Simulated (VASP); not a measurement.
Set up this calculation in VASP 6.6.1, as the native input.

```yaml
Task: G0W0 quasiparticle levels
Functional: PBEsol
Potentials_or_basis: VASP PAW PBE potentials, release 64 (Cd_GW, Se_GW)
Cutoff: 500 eV
k_mesh: 6 × 6 × 2
Occupations: gaussian, width 0.01 eV
Spin: no spin polarisation
Dipole_correction: no
GW_scheme: G0W0
GW_iterations: 1
Cutoff_of_the_response_function: 60
Frequency_points: 48
Empty_bands: 153
Further_INCAR_settings: ALGO = EVGW0; EDIFF = 1e-08; NBANDS = 171
```

Crystal: CdSe.

```
Cd Se
1.0
     4.34072    0.00000    0.00000
    -2.17036    3.75918    0.00000
     0.00000    0.00000    7.07665
Cd Se
2 2
Direct
  0.33333 0.66667 0.99952
  0.66667 0.33333 0.49952
  0.33333 0.66667 0.37548
  0.66667 0.33333 0.87548
```

One way to write it, as run:

POSCAR

```
CdSe
1.0
    4.3407236653      0.0000000000      0.0000000000
   -2.1703618326      3.7591769650      0.0000000000
    0.0000000000      0.0000000000      7.0766459824
Cd Se
2 2
Direct
    0.3333333333      0.6666666667     -0.0004760037
    0.6666666667      0.3333333333      0.4995239963
    0.3333333333      0.6666666667      0.3754760037
    0.6666666667      0.3333333333      0.8754760037
```

INCAR.step1

```
ALGO     = Normal         # electronic algorithm
EDIFF    = 1E-8           # SCF threshold, eV
ENCUT    = 500            # plane-wave cutoff, eV
GGA      = PS             # functional
ISMEAR   = 0              # smearing method
LASPH    = T              # aspherical terms in the spheres
LCHARG   = F              # write CHGCAR
LREAL    = F              # projectors in reciprocal space
LWAVE    = T              # write WAVECAR
NELM     = 60             # most SCF steps
PREC     = Accurate       # precision mode
SIGMA    = 0.01           # smearing width, eV
```

INCAR.step2

```
ALGO     = Exact          # electronic algorithm
EDIFF    = 1E-8           # SCF threshold, eV
ENCUT    = 500            # plane-wave cutoff, eV
GGA      = PS             # functional
ISMEAR   = 0              # smearing method
ISTART   = 1            
LASPH    = T              # aspherical terms in the spheres
LCHARG   = F              # write CHGCAR
LOPTICS  = T              # frequency-dependent dielectric function
LREAL    = F              # projectors in reciprocal space
LWAVE    = T              # write WAVECAR
NBANDS   = 171            # bands
NELM     = 1              # most SCF steps
PREC     = Accurate       # precision mode
SIGMA    = 0.01           # smearing width, eV
```

INCAR.step3

```
ALGO     = EVGW0          # electronic algorithm
EDIFF    = 1E-8           # SCF threshold, eV
ENCUT    = 500            # plane-wave cutoff, eV
ENCUTGW  = 60             # cutoff of the response function
GGA      = PS             # functional
ISMEAR   = 0              # smearing method
ISTART   = 1            
LASPH    = T              # aspherical terms in the spheres
LCHARG   = F              # write CHGCAR
LREAL    = F              # projectors in reciprocal space
LWAVE    = F              # write WAVECAR
NBANDS   = 171            # bands
NBANDSGW = 26           
NELMGW   = 1            
NOMEGA   = 48             # frequency points
PREC     = Accurate       # precision mode
PRECFOCK = Fast         
SIGMA    = 0.01           # smearing width, eV
```

KPOINTS

```
k-points
0
Gamma
  6 6 2
```

Potentials or basis: VASP PAW PBE potentials, release 64 (Cd_GW, Se_GW).

The run is started by

```sh
$ cat potpaw_PBE.64/Cd_GW/POTCAR potpaw_PBE.64/Se_GW/POTCAR > POTCAR
$ cp INCAR.step1 INCAR
$ mpirun -np 1 vasp_std > vasp.out
$ cp INCAR.step2 INCAR
$ mpirun -np 1 vasp_std > vasp.out
$ cp INCAR.step3 INCAR
$ mpirun -np 1 vasp_std > vasp.out
```

It gave:

| Quantity | Value |
| --- | --- |
| Quasiparticle gap | 1.12 eV |
| Least direct quasiparticle gap | 1.12 eV |
| Band gap of the starting levels on the mesh | 0.48 eV |
| Least direct gap of the starting levels on the mesh | 0.48 eV |

Caveat: the k points lie up to 0.44 Å⁻¹ apart; screening cutoff and mesh are small and nothing is extrapolated, so the quasiparticle values aren't converged.

Run time: 61 min on 1 thread of Intel Xeon 8259CL, with other jobs on the host, peak memory 2.7 GiB.

A closer look at the VASP input:

There is a warning in the output of the VASP run above:

```
Automatic setting of frequency mesh for GW failed. Frequency mesh
properly not suitable for determining QP energies. Consider
increasing number of kpoints.
```

The frequency grid, with NOMEGA = 48 and OMEGAMAX left to VASP, is too coarse for a Kohn–Sham gap of 0.48 eV. The warning speaks of k-points, but it appears when OMEGAMAX/NOMEGA is more than about half the Kohn–Sham gap, and a denser frequency grid ends it on the same k mesh.

So the calculation was run again with these lines in the INCAR, all else as before:

```
NOMEGA = 144
OMEGAMAX = 30
```

The warning no longer appears. A third run, with NOMEGA = 240, tests whether that is enough.

|  | first run | second run | third run |
| --- | --- | --- | --- |
| quasiparticle gap (eV) | 1.12 | 1.15 | 1.10 |

Here the coarse grid did little harm: the three gaps lie within 0.05 eV. That could only be known by checking. The k mesh, the bands and the response cutoff are unchanged, so this says nothing about their convergence.

All runs used VASP 6.6.1, the later ones in a build with local bug fixes that don't change this comparison. The second took 26 min on one core of an Intel Xeon 6975P-C, on a shared host.
